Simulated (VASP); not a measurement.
# Si: G0W0, by functional

Si, Fd-3m (no. 227), 2 atoms in the cell.

| Functional | Quasiparticle gap on the mesh (eV) | Gap of the starting point on the mesh (eV) | Quasiparticle gap at the zone centre (eV) | Starting gap at the zone centre (eV) | Correction of the gap between the band edges on the mesh (eV) | Time (s) |
|---|---|---|---|---|---|---|
| LDA | 1.16 | 0.59 | 3.16 | 2.50 | 0.57 | 13 |
| PBE | 1.23 | 0.71 | 3.21 | 2.54 | 0.52 | 14 |
| PBEsol | 1.18 | 0.58 | 3.17 | 2.50 | 0.59 | 15 |
| r2SCAN | 1.35 | 0.91 | 3.34 | 2.74 | 0.44 | 23 |
| HSE06 | 1.49 | 1.35 | 3.54 | 3.36 | 0.14 | 56 |
| PBE0 | 1.69 | 2.07 | 3.76 | 4.08 | -0.38 | 48 |
| HSE03 | 1.43 | 1.17 | 3.47 | 3.16 | 0.26 | 60 |
| SCAN | 1.35 | 0.95 | 3.35 | 2.82 | 0.40 | 24 |

Limits: the mesh is coarse: the screening isn't converged, and the gap may still move by about 0.1 eV.

## Input of the first row

INCAR.step1:
```
SYSTEM = Si
PREC = Accurate ; ENCUT = 300
ISMEAR = 0 ; SIGMA = 0.05
LASPH = .TRUE. ; LREAL = .FALSE.
GGA = CA ; ALGO = Normal
EDIFF = 1E-8 ; NELM = 150
LWAVE = .TRUE. ; LCHARG = .FALSE.
KPAR = 4
```

INCAR.step2, as INCAR.step1 but for:
```
- ALGO = Normal
- NELM = 150
+ ALGO = Exact
+ NELM = 1
+ ISTART = 1
+ NBANDS = 188
+ LOPTICS = .TRUE.
```

INCAR.step3:
```
SYSTEM = Si
PREC = Accurate ; ENCUT = 300
ISMEAR = 0 ; SIGMA = 0.05
LASPH = .TRUE. ; LREAL = .FALSE.
GGA = CA ; ALGO = EVGW0
NBANDS = 188 ; NBANDSGW = 8
ENCUTGW = 160 ; NOMEGA = 48
PRECFOCK = Fast ; ISTART = 1
LWAVE = .FALSE. ; LCHARG = .FALSE.
NELMGW = 1 ; KPAR = 4
```

KPOINTS:
```
k-points
0
Gamma
  4 4 4
```

POSCAR:
```
Si
1.0
    0.0000000000      2.7218511865      2.7218511865
    2.7218511865      0.0000000000      2.7218511865
    2.7218511865      2.7218511865      0.0000000000
Si
2
Direct
    0.5000000000      0.5000000000      0.5000000000
    0.7500000000      0.7500000000      0.7500000000
```

Commands (each step's output is kept before the next begins):
```
cat potpaw_LDA.64/Si_GW/POTCAR > POTCAR
cp INCAR.step1 INCAR
mpirun -np 4 vasp_std > vasp.out
cp INCAR.step2 INCAR
mpirun -np 4 vasp_std > vasp.out
cp INCAR.step3 INCAR
mpirun -np 4 vasp_std > vasp.out
```

Changes of the last row against the first:
```
(all steps)
- GGA = CA
+ METAGGA = SCAN
+ LMIXTAU = True
- cat potpaw_LDA.64/Si_GW/POTCAR > POTCAR
+ cat potpaw_PBE.64/Si_GW/POTCAR > POTCAR
```

VASP 6.6.1 took 13 s on 4 cores (Intel Xeon 6975P-C (Granite Rapids)), a shared host.

Checking the settings:

There is a warning in the output of some of the VASP runs behind these results:

```
Automatic setting of frequency mesh for GW failed. Frequency mesh
properly not suitable for determining QP energies. Consider
increasing number of kpoints.
```

The frequency grid is too coarse. The warning speaks of k-points, but it appears when OMEGAMAX/NOMEGA is more than about half the Kohn–Sham gap, and a denser frequency grid ends it on the same k mesh.

Each run in the table below was done again with the change shown and all else as before, and then once more to test whether that is enough. The warning no longer appears. No other runs are compared here.

| run | change | quantity | first run | second run | third run |
| --- | --- | --- | --- | --- | --- |
| Si, PBEsol, 4×4×4 mesh | NOMEGA 48 → 112, OMEGAMAX default → 30, then NOMEGA 208 | quasiparticle gap (eV) | 1.18 | 1.18 | 1.17 |
| Si, LDA, 4×4×4 mesh | NOMEGA 48 → 112, OMEGAMAX default → 30, then NOMEGA 208 | quasiparticle gap (eV) | 1.16 | 1.16 | 1.15 |

The first change moves the values by less than 0.01 eV, and the next by up to 0.01 eV, which is a guide to the uncertainty that this setting still leaves. The k mesh, the bands and the response cutoff are unchanged, so this says nothing about their convergence.

All runs used VASP 6.6.1, the later ones in a build with local bug fixes that don't change this comparison. The second runs took 51 s to 57 s each on one core of an Intel Xeon, on a shared host.
